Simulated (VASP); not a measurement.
# GaAs (F-43m) in VASP: a series of runs, part 2 of 2

VASP 6.6.1. Earlier steps stand in the parts before.

**4. G0W0 quasiparticle levels, PBE**

Input file POSCAR:

```
GaAs
1.0
    0.0000000000      2.8270000000      2.8270000000
    2.8270000000      0.0000000000      2.8270000000
    2.8270000000      2.8270000000      0.0000000000
Ga As
1 1
Direct
    0.0000000000      0.0000000000      0.0000000000
    0.2500000000      0.2500000000      0.2500000000
```

Input file INCAR.step1:

```
SYSTEM = GaAs
PREC = Accurate
ENCUT = 500
EDIFF = 1E-8
ISMEAR = 0
SIGMA = 0.01
LREAL = .FALSE.
LASPH = .TRUE.
NELM = 60
ALGO = Normal
LWAVE = .TRUE.
LCHARG = .FALSE.
GGA = PE
```

Input file INCAR.step2:

```
SYSTEM = GaAs
PREC = Accurate
ENCUT = 500
EDIFF = 1E-8
ISMEAR = 0
SIGMA = 0.01
LREAL = .FALSE.
LASPH = .TRUE.
NELM = 1
ALGO = Exact
LWAVE = .TRUE.
LCHARG = .FALSE.
GGA = PE
NBANDS = 39
LOPTICS = .TRUE.
ISTART = 1
```

Input file INCAR.step3:

```
SYSTEM = GaAs
PREC = Accurate
ENCUT = 500
EDIFF = 1E-8
ISMEAR = 0
SIGMA = 0.01
LREAL = .FALSE.
LASPH = .TRUE.
ALGO = EVGW0
LWAVE = .FALSE.
LCHARG = .FALSE.
GGA = PE
NELMGW = 1
NBANDS = 39
ENCUTGW = 100.0
NOMEGA = 48
PRECFOCK = Fast
ISTART = 1
NBANDSGW = 17
```

Input file KPOINTS:

```
Automatic mesh
0
G
  2 2 2
  0 0 0
```

Potentials or basis: VASP PAW PBE potentials, release 64 (Ga_d_GW, As_GW).

Command:

```bash
$ cat potpaw_PBE.64/Ga_d_GW/POTCAR potpaw_PBE.64/As_GW/POTCAR > POTCAR
$ cp INCAR.step1 INCAR
$ mpirun -np 1 vasp_std > vasp.out
$ cp INCAR.step2 INCAR
$ mpirun -np 1 vasp_std > vasp.out
$ cp INCAR.step3 INCAR
$ mpirun -np 1 vasp_std > vasp.out
```

OUTCAR:

```text
SYSTEM = GaAs
   PREC = Accurate
   ENCUT = 500
   EDIFF = 1E-8
   ISMEAR = 0
   LREAL = .FALSE.
   LASPH = .TRUE.
   GGA = PE
   NELMGW = 1
   ENCUTGW = 100.0
   PRECFOCK = Fast
   ISTART = 1

 ion  position               nearest neighbor table
   1  0.000  0.000  0.000-   2 2.45   2 2.45   2 2.45   2 2.45
   2  0.250  0.250  0.250-   1 2.45   1 2.45   1 2.45   1 2.45

  LATTYP: Found a face centered cubic cell.
 ALAT       =     5.6540000000

  Lattice vectors:

 A1 = (   0.0000000000,   2.8270000000,   2.8270000000)
 A2 = (   2.8270000000,   0.0000000000,   2.8270000000)
 A3 = (   2.8270000000,   2.8270000000,   0.0000000000)

Analysis of symmetry for initial positions (statically):
[... 5 lines left out ...]
 face centered cubic supercell.

 Subroutine GETGRP returns: Found 24 space group operations
 (whereof 24 operations were pure point group operations)
 out of a pool of 48 trial point group operations.

The static configuration has the point symmetry T_d .

Analysis of symmetry for dynamics (positions and initial velocities):
[... 5 lines left out ...]
 face centered cubic supercell.

 Subroutine GETGRP returns: Found 24 space group operations
 (whereof 24 operations were pure point group operations)
 out of a pool of 48 trial point group operations.

The dynamic configuration has the point symmetry T_d .

 Subroutine INISYM returns: Found 24 space group operations
 (whereof 24 operations are pure point group operations),
 and found     1 'primitive' translations

----------------------------------------------------------------------------------------

                                     Primitive cell

  volume of cell :      45.1864

  direct lattice vectors                    reciprocal lattice vectors
     0.000000000  2.827000000  2.827000000    -0.176865936  0.176865936  0.176865936
[... 60 lines left out ...]
   LSORBIT =      F    spin-orbit coupling
   LASPH  =      T    aspherical Exc in radial PAW
   ENCUT  =  500.0 eV  36.75 Ry    6.06 a.u.   7.29  7.29  7.29*2*pi/ulx,y,z
   NELM   =     60;   NELMIN=  2; NELMDL=  0     # of ELM steps
   EDIFF  = 0.1E-07   stopping-criterion for ELM
   LREAL  =      F    real-space projection
   EDIFFG = 0.1E-06   stopping-criterion for IOM
   NSW    =      0    number of steps for IOM
   IBRION =     -1    ionic relax: 0-MD 1-quasi-New 2-CG
   NFREE  =      0    steps in history (QN), initial steepest desc. (CG)
   ISIF   =      0    stress and relaxation
   ISYM   =      3    0-nonsym 1-usesym 2-fastsym
   POTIM  = 0.5000    time-step for ionic-motion
   TEBEG  =    0.0;   TEEND  =   0.0 temperature during run
   PSTRESS=    0.0 pullay stress
   NELECT =      18.0000    total number of electrons
   NUPDOWN=      -1.0000    fix difference up-down
   EMIN   =  10.00;   EMAX   =-10.00  energy-range for DOS
   EFERMI =   0.00;   METHOD = LEGACY
   ISMEAR =     0;   SIGMA  =   0.01  broadening in eV -4-tet -1-fermi 0-gaus
   EFERMI_NEDOS =   21; number of points for ismear=-14 and -15
   IALGO  =     38    algorithm
   IMIX   =      4    mixing-type and parameters
     AMIX     =   0.40;   BMIX     =  1.00
     AMIX_MAG =   1.60;   BMIX_MAG =  1.00
  volume/ion in A,a.u.               =      22.59       152.47
  Fermi-wavevector in a.u.,A,eV,Ry     =   1.204564  2.276296 19.741704  1.450974
  Thomas-Fermi vector in A             =   2.340285
   LORBIT       =      0    0 simple, 1 ext, 2 COOP (PROOUT), +10 PAW based schemes
   GGA     = PE    functional components
   LHFCALC =     T    Hartree Fock is set to
   PRECFOCK=fast      Normal, Fast or Accurate (Low or Medium for compatibility)
   ENCUT4O =  -1.0   cutoff for four orbital integrals eV
   NKREDX  =     1    reduce k-point grid by
   NKREDY  =     1    reduce k-point grid by
   NKREDZ  =     1    reduce k-point grid by
   AEXX    =    1.0000 exact exchange contribution
   HFSCREEN=    0.0000 screening length (either q_TF or 0.3 A-1)
   HFSCREENC=   0.0000 screening length for correlation (either q_TF or 0.3 A-1)
   ENCUTFOCK=  -1.0 apply spherical cutoff to Coloumb kernel
   IVDW    =     0    specifies the selected vdW correction
   LEPSILON=     F    determine dielectric tensor
   LRPA    =     F    only Hartree local field effects (RPA)
   LRPAFORCE           =     F    calculate RPA forces
   ENCUTGW             = 100.0    cutoff for response function in eV
   ENCUTGWSOFT         =  80.0    soft cutoff for Coulomb kernel in GW response function in eV
   ENCUTLF             =  -1.0    cutoff for local field effects
   NELMGW              =     1    number of iterations in solving QP/BSE equation
   NELMHF              =     1    number of iterations in the inner HF iteration
   NKREDLFX            =     1    NKREDLFY  =   1   NKREDLFZ  =   1
 non-spin polarized calculation
 Gauss-broadening in eV      SIGMA  =   0.01
  energy-cutoff  :      500.00
  volume of cell :       45.19
 maximum number of plane-waves:      1162
 NGX is ok and might be reduce to    30
  NGX = 16; NGY = 16; NGZ = 16
   NGX = 15   NGY = 15   NGZ = 15
 maximum number of plane-waves:       113
 NGX is ok and might be reduce to    14

 QP shifts <psi_nk| G(iteration)W_0 |psi_nk>: iteration 1
 for sc-GW calculations column KS-energies equals QP-energies in previous step
 and V_xc(KS)=  KS-energies - (<T + V_ion + V_H > + <T+V_H+V_ion>^1  + <V_x>^1)

 k-point   1 :       0.0000    0.0000    0.0000
  band No.  KS-energies  QP-energies   sigma(KS)   V_xc(KS)     V^pw_x(r,r')   Z            occupation Imag(sigma)

      1     -10.9831     -13.7855     -25.7228     -21.7209     -35.1174       0.7003       2.0000       0.4059
      2     -10.9831     -13.7855     -25.7228     -21.7209     -35.1174       0.7003       2.0000       0.4059
      3     -10.9831     -13.7855     -25.7228     -21.7209     -35.1174       0.7003       2.0000       0.4059
      4     -10.9140     -13.7326     -25.8177     -21.8066     -35.1690       0.7027       2.0000       0.3633
      5     -10.9140     -13.7326     -25.8177     -21.8066     -35.1690       0.7027       2.0000       0.3633
      6      -8.5475      -8.6798     -11.3028     -11.1117     -17.9481       0.6925       2.0000       1.0688
[... 38 lines left out ...]
      3     -10.9356     -13.7762     -25.8452     -21.8217     -35.2430       0.7060       2.0000       0.3962
      4     -10.9356     -13.7762     -25.8452     -21.8217     -35.2430       0.7060       2.0000       0.3962
      5     -10.9016     -13.7414     -25.8457     -21.8327     -35.1994       0.7076       2.0000       0.3618
      6      -5.9534      -6.2438     -12.6937     -12.3012     -18.3976       0.7399       2.0000       0.7781
[... 9 lines left out ...]
     16      17.4167      17.9097      -8.8844      -9.5061      -3.5826       0.7930       0.0000      -0.4204
     17      17.4407      17.8570      -9.3364      -9.8461      -4.2570       0.8167       0.0000      -0.4458
```

OUTCAR.step1:

```text
SYSTEM = GaAs
   PREC = Accurate
   ENCUT = 500
   EDIFF = 1E-8
   ISMEAR = 0
   LREAL = .FALSE.
   LASPH = .TRUE.
[... 245 lines left out ...]
      0.00000      0.00000      0.00000        -0.000000     -0.000000     -0.000000
      1.41350      1.41350      1.41350         0.000000      0.000000      0.000000
 -----------------------------------------------------------------------------------
    total drift:                                0.000002      0.000002      0.000002

  FREE ENERGIE OF THE ION-ELECTRON SYSTEM (eV)
  ---------------------------------------------------
  free  energy   TOTEN  =        -5.8086257331 eV

  energy  without entropy=       -5.8086257331  energy(sigma->0) =       -5.80862573
```

It took 34 s on 1 thread of Intel Xeon 8259CL, shared host; peak memory 0.28 GiB.

What came out:

```
Band gap on the k mesh, mean-field level : 0.44 eV, direct
Quasiparticle gap                        : 1.37 eV
Least direct quasiparticle gap           : 1.49 eV
```

Mean-field levels at points of the mesh, in eV from the valence-band top:
```tsv
k point	band 6	band 7	band 8	band 9	band 10	band 11	band 12	band 13
(0.00, 0.00, 0.00)	-12.74	0.00	0.00	0.00	0.44	3.49	3.49	3.49
(0.50, 0.00, 0.00)	-10.94	-6.79	-1.19	-1.19	0.87	4.43	4.43	7.69
(0.50, 0.50, 0.00)	-10.15	-7.01	-2.77	-2.77	1.30	1.53	10.03	10.03
```

Caveat: the k points lie up to 0.96 Å⁻¹ apart; screening cutoff and mesh are small and nothing is extrapolated, so the quasiparticle values aren't converged. A k mesh can miss the band edges.

Follow-up:

There is a warning in the output of one of the VASP runs behind these results (GaAs, GW on PBE, 2×2×2 mesh):

```
Automatic setting of frequency mesh for GW failed. Frequency mesh
properly not suitable for determining QP energies. Consider
increasing number of kpoints.
```

The frequency grid, with NOMEGA = 48 and OMEGAMAX left to VASP, is too coarse for a Kohn–Sham gap of 0.44 eV. The warning speaks of k-points, but it appears when OMEGAMAX/NOMEGA is more than about half the Kohn–Sham gap, and a denser frequency grid ends it on the same k mesh.

The run was repeated with these lines in the INCAR, and nothing else changed:

```
NOMEGA = 160
OMEGAMAX = 30
```

The warning no longer appears. A third run, with NOMEGA = 256, tests whether that is enough.

|  | first run | second run | third run |
| --- | --- | --- | --- |
| quasiparticle gap (eV) | 1.37 | 1.34 | 1.32 |
| least direct quasiparticle gap (eV) | 1.49 | 1.42 | 1.47 |

Here the coarse grid did little harm: the three values of the gap lie within 0.05 eV, and those of the direct gap within 0.07 eV. That could only be known by checking. The k mesh, the bands and the response cutoff are unchanged, so this says nothing about their convergence.

All runs used VASP 6.6.1, the later ones in a build with local bug fixes that don't change this comparison. The second took 27 s on one core of an Intel Xeon Platinum 8375C, on a shared host.
